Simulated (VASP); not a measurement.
Wanted: the native input for a VASP 6.6.1 run.

| Property | Result |
| --- | --- |
| Task | G0W0 quasiparticle levels |
| Functional | LDA |
| Potentials or basis | VASP PAW LDA potentials, release 64 (Mg_GW, Se_GW, Hg_sv_GW) |
| Cutoff | 500 eV |
| k mesh | 2 × 2 × 2 |
| Occupations | gaussian, width 0.01 eV |
| Spin | no spin polarisation |
| Dipole correction | no |
| GW scheme | G0W0 |
| GW iterations | 1 |
| Cutoff of the response function | 60 |
| Frequency points | 48 |
| Empty bands | 291 |
| Further INCAR settings | ALGO = EVGW0; EDIFF = 1e-08; NBANDS = 308 |

The system is MgHgSe2.

```
Mg Se Hg
1.0
     4.31386    0.00000    0.00000
     0.00000    4.31386    0.00000
     0.00000    0.00000    5.98545
Mg Se Hg
1 2 1
Direct
  0.00000 0.00000 0.00000
  0.00000 0.50000 0.23548
  0.50000 0.00000 0.76452
  0.50000 0.50000 0.50000
```

One way to write it, as run:

POSCAR

```
MgHgSe2
1.0
    4.3138610726      0.0000000000      0.0000000000
    0.0000000000      4.3138610726      0.0000000000
    0.0000000000      0.0000000000      5.9854478143
Mg Se Hg
1 2 1
Direct
    0.0000000000      0.0000000000      0.0000000000
    0.0000000000      0.5000000000      0.2354752515
    0.5000000000      0.0000000000      0.7645247485
    0.5000000000      0.5000000000      0.5000000000
```

INCAR.step1

```
PREC = Accurate ; ENCUT = 500
EDIFF = 1E-8 ; ISMEAR = 0
SIGMA = 0.01 ; LREAL = False
LASPH = True ; NELM = 60
ALGO = Normal ; LWAVE = True
LCHARG = False
```

INCAR.step2

```
PREC = Accurate ; ENCUT = 500
EDIFF = 1E-8 ; ISMEAR = 0
SIGMA = 0.01 ; LREAL = False
LASPH = True ; NELM = 1
ALGO = Exact ; LWAVE = True
LCHARG = False ; NBANDS = 308
LOPTICS = True ; ISTART = 1
```

INCAR.step3

```
PREC = Accurate ; ENCUT = 500
EDIFF = 1E-8 ; ISMEAR = 0
SIGMA = 0.01 ; LREAL = False
LASPH = True ; ALGO = EVGW0
LWAVE = False ; LCHARG = False
NELMGW = 1 ; NBANDS = 308
ENCUTGW = 60.0 ; NOMEGA = 48
PRECFOCK = Fast ; ISTART = 1
NBANDSGW = 25
```

KPOINTS

```
Automatic mesh
0
Gamma
  2 2 2
```

Potentials or basis: VASP PAW LDA potentials, release 64 (Mg_GW, Se_GW, Hg_sv_GW).

Run with:

```console
$ cat potpaw_LDA.64/Mg_GW/POTCAR potpaw_LDA.64/Se_GW/POTCAR potpaw_LDA.64/Hg_sv_GW/POTCAR > POTCAR
$ cp INCAR.step1 INCAR
$ mpirun -np 1 vasp_std > vasp.out
$ cp INCAR.step2 INCAR
$ mpirun -np 1 vasp_std > vasp.out
$ cp INCAR.step3 INCAR
$ mpirun -np 1 vasp_std > vasp.out
```

Results of the run:

```json
{"Quasiparticle gap": "1.55 eV", "Least direct quasiparticle gap": "1.55 eV", "Band gap of the starting levels on the mesh": "0.35 eV", "Least direct gap of the starting levels on the mesh": "0.35 eV"}
```

Caveat: the k points lie up to 0.73 Å⁻¹ apart; screening cutoff and mesh are small and nothing is extrapolated, so the quasiparticle values aren't converged; spin-orbit coupling is left out, which moves the levels of the heavy elements.

Wall time 4.6 min on 1 thread of Intel(R) Xeon(R) 6975P-C (Granite Rapids), with other jobs on the host, peak memory 1.5 GiB.

A second look at the settings:

There is a warning in the output of the VASP run above:

```
Automatic setting of frequency mesh for GW failed. Frequency mesh
properly not suitable for determining QP energies. Consider
increasing number of kpoints.
```

The frequency grid, with NOMEGA = 48 and OMEGAMAX left to VASP, is too coarse for a Kohn–Sham gap of 0.35 eV. By default VASP stretches the grid to reach the deepest valence level, and Hg_sv_GW holds deep semicore states, so few points are left for the transitions near the gap. The warning speaks of k-points, but it appears when OMEGAMAX/NOMEGA is more than about half the Kohn–Sham gap, and a denser frequency grid ends it on the same k mesh.

The run was repeated with these lines in the INCAR, and nothing else changed:

```
NOMEGA = 192
OMEGAMAX = 30
```

The warning no longer appears. A third run, with NOMEGA = 288, tests whether that is enough.

|  | first run | second run | third run |
| --- | --- | --- | --- |
| quasiparticle gap (eV) | 1.55 | 0.97 | 0.96 |

The coarse grid made the gap 0.58 eV wider than the second run's. Refining further moves it by only 0.01 eV, so about 0.96 eV is the value to keep from these settings. The k mesh, the bands and the response cutoff are unchanged, so this says nothing about their convergence.

All runs used VASP 6.6.1, the later ones in a build with local bug fixes that don't change this comparison. The second took 5.9 min on one core of an Intel Xeon 6975P-C, on a shared host.
